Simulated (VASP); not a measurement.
Runs of VASP 6.6.1 on Be2Al5. The structure is tetragonal, space group P4/mmm (No. 123). The conventional cell has a = 6.411 Å, b = 6.411 Å, c = 2.688 Å, α = 90.00°, β = 90.00°, γ = 90.00°. Be (site symmetry mmm) has 8 Al at 2.66 Å and 2 Be at 2.69 Å as nearest neighbours. Around Al (site symmetry m2m) lie 5 Al at 2.64 to 2.69 Å and 4 Be at 2.66 Å. Around Al (site symmetry 4/mmm) lie 6 Al at 2.64 to 2.69 Å. The cell was built by a generator and needn't be a form met in nature.

```csv
level,potentials or basis,pressure (GPa),V0 (Å³/atom),largest force (eV/Å)
revPBE,"VASP PAW PBE potentials, release 64 (Be, Al)",0.0,16.04,-
optB88-vdW,"VASP PAW PBE potentials, release 64 (Be, Al)",0.0,(b),0.02
PW91,"VASP PAW PBE potentials, release 64 (Be, Al)",0.0,15.89,0.01
vdW-DF-cx,"VASP PAW PBE potentials, release 64 (Be, Al)",0.0,(c),0.02
LDA,"VASP PAW LDA potentials, release 64 (Be, Al)",0.0,15.17,-
PBEsol,"VASP PAW PBE potentials, release 64 (Be, Al)",0.0,15.55,0.01
BLYP,"VASP PAW PBE potentials, release 64 (Be, Al)",0.0,(a),-
rev-vdW-DF2,"VASP PAW PBE potentials, release 64 (Be, Al)",0.0,15.82,0.01
```

Alike in all rows: task relaxation of cell and atoms; no spin polarisation; cell relaxed; k mesh 3 × 3 × 7; cutoff (eV) 600; smearing fermi-dirac 0.05 eV.

Fill in the values left out.

(a) 16.75; (b) 16.07; (c) 15.83.

Caveats: the PAW data sets were made with another functional, which shifts forces and pressure a little (some runs).

Runs at the PBE level aren't shown here.

Time and hardware: 8 timed runs behind this (inputs of 7 atoms) took 34 s to 5.1 min of wall time each (median 72 s), on one MPI rank of Intel Xeon 6975P-C (Granite Rapids). Of these: LDA cell relaxation, 34 s; revPBE cell relaxation, 44 s; PW91 cell relaxation, 57 s; BLYP cell relaxation, 88 s; rev-vdW-DF2 cell relaxation, 5 min; vdW-DF-cx cell relaxation, 5.1 min. Each time covers all that its run computed. The hosts were shared, so the times are rough.

Checking the settings:

The output of the VASP runs behind these results holds a warning:

```
Your highest band is occupied at some k-points! Unless you are
performing a calculation for an insulator or semiconductor, without
unoccupied bands, you have included TOO FEW BANDS!! Please increase
the parameter NBANDS in file INCAR to ensure that the highest band
is unoccupied at all k-points. It is always recommended to include
a few unoccupied bands to accelerate the convergence of
molecular-dynamics runs (even for insulators or semiconductors),
since the presence of unoccupied bands improves wavefunction
prediction and helps to suppress 'band-crossings'.
```

With so few bands the highest one wasn't always empty. A run without an empty band can't tell whether further states should be occupied, and if they should, its results are off.

Each run in the table below was done again with the change shown and all else as before. The warning no longer appears.

| run | change | quantity | first run | second run |
| --- | --- | --- | --- | --- |
| Be2Al5, vdW-DF-cx, 3×3×7 mesh | NBANDS default → 19 | relaxed volume per atom (Å³) | 15.83 | 15.83 |
| Be2Al5, BLYP, 3×3×7 mesh | NBANDS default → 19 | relaxed volume per atom (Å³) | 16.75 | 16.75 |
| Be2Al5, rev-vdW-DF2, 3×3×7 mesh | NBANDS default → 19 | relaxed volume per atom (Å³) | 15.82 | 15.82 |
| Be2Al5, PBEsol, 3×3×7 mesh | NBANDS default → 19 | relaxed volume per atom (Å³) | 15.55 | 15.55 |
| Be2Al5, PW91, 3×3×7 mesh | NBANDS default → 19 | relaxed volume per atom (Å³) | 15.89 | 15.89 |
| Be2Al5, optB88-vdW, 3×3×7 mesh | NBANDS default → 19 | relaxed volume per atom (Å³) | 16.07 | 16.07 |
| Be2Al5, LDA, 3×3×7 mesh | NBANDS default → 19 | relaxed volume per atom (Å³) | 15.17 | 15.17 |
| Be2Al5, revPBE, 3×3×7 mesh | NBANDS default → 19 | relaxed volume per atom (Å³) | 16.04 | 16.04 |

The values in the table hardly move, which could only be known by checking.

All runs used VASP 6.6.1, the later ones in a build with local bug fixes. The second runs took 46 s to 27 min each on one core of an Intel Xeon, on a shared host.

Launch command of the runs: `mpirun -np 1 vasp_std > vasp.out`
